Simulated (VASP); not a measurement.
A run of VASP 6.6.1 is set up as follows.

POSCAR

```
SiGe3
1.0
    1.9838896615      1.1453992301      6.4671925880
   -1.9838896615      1.1453992301      6.4671925880
    0.0000000000     -2.2907984602      6.4671925880
Si Ge
1 3
Direct
    1.0000856423      0.0000856423      0.0000856423
    0.5000462097      0.5000462097      0.5000462097
    0.3734068851      0.3734068851      0.3734068851
    0.8764612631      0.8764612631      0.8764612631
```

File INCAR.step1:

```
SYSTEM = SiGe3
PREC = Accurate
ENCUT = 500
EDIFF = 1E-8
ISMEAR = 0
SIGMA = 0.01
LREAL = .FALSE.
LASPH = .TRUE.
NELM = 60
ALGO = Normal
LWAVE = .TRUE.
LCHARG = .FALSE.
GGA = PS
```

INCAR.step2

```
SYSTEM = SiGe3
PREC = Accurate
ENCUT = 500
EDIFF = 1E-8
ISMEAR = 0
SIGMA = 0.01
LREAL = .FALSE.
LASPH = .TRUE.
NELM = 1
ALGO = Exact
LWAVE = .TRUE.
LCHARG = .FALSE.
GGA = PS
NBANDS = 253
LOPTICS = .TRUE.
ISTART = 1
```

File INCAR.step3:

```
SYSTEM = SiGe3
PREC = Accurate
ENCUT = 500
EDIFF = 1E-8
ISMEAR = 0
SIGMA = 0.01
LREAL = .FALSE.
LASPH = .TRUE.
ALGO = EVGW0
LWAVE = .FALSE.
LCHARG = .FALSE.
GGA = PS
NELMGW = 1
NBANDS = 253
ENCUTGW = 60.0
NOMEGA = 48
PRECFOCK = Fast
ISTART = 1
NBANDSGW = 31
```

KPOINTS

```
regular mesh
0
G
  2 2 2
  0 0 0
```

Potentials or basis: VASP PAW PBE potentials, release 64 (Si_GW, Ge_d_GW).

Command:

```bash
$ cat potpaw_PBE.64/Si_GW/POTCAR potpaw_PBE.64/Ge_d_GW/POTCAR > POTCAR
$ cp INCAR.step1 INCAR
$ mpirun -np 1 vasp_std > vasp.out
$ cp INCAR.step2 INCAR
$ mpirun -np 1 vasp_std > vasp.out
$ cp INCAR.step3 INCAR
$ mpirun -np 1 vasp_std > vasp.out
```

**Question.** Predict the quasiparticle gap.

**Answer.** 0.86 eV.

**Question.** Predict the least direct quasiparticle gap.

**Answer.** 1.03 eV.

**Question.** What does it give for the band gap on the k mesh, mean-field level?

**Answer.** 0.27 eV, direct.

Caveat: the k points lie up to 0.93 Å⁻¹ apart; screening cutoff and mesh are small and nothing is extrapolated, so the quasiparticle values aren't converged. A k mesh can miss the band edges.

Timing: the VASP run behind this (4 atoms in its input) took 9.7 min (wall time) on one MPI rank of Intel Xeon 8259CL. The host was shared, so the time is rough.

A closer look at the VASP input:

The output of the VASP run above holds a warning:

```
Automatic setting of frequency mesh for GW failed. Frequency mesh
properly not suitable for determining QP energies. Consider
increasing number of kpoints.
```

The frequency grid, with NOMEGA = 48 and OMEGAMAX left to VASP, is too coarse for a Kohn–Sham gap of 0.27 eV. The warning speaks of k-points, but it appears when OMEGAMAX/NOMEGA is more than about half the Kohn–Sham gap, and a denser frequency grid ends it on the same k mesh.

So the calculation was run again with these lines in the INCAR, all else as before:

```
NOMEGA = 240
OMEGAMAX = 30
```

The warning no longer appears. A third run, with NOMEGA = 368, tests whether that is enough.

|  | first run | second run | third run |
| --- | --- | --- | --- |
| quasiparticle gap (eV) | 0.86 | 0.83 | 0.83 |
| least direct quasiparticle gap (eV) | 1.03 | 0.99 | 1.00 |

Here the coarse grid did little harm: the three values of the gap lie within 0.03 eV, and those of the direct gap within 0.04 eV. That could only be known by checking. The k mesh, the bands and the response cutoff are unchanged, so this says nothing about their convergence.

All runs used VASP 6.6.1, the later ones in a build with local bug fixes that don't change this comparison. The second took 211 s on one core of an Intel Xeon 6975P-C, on a shared host.
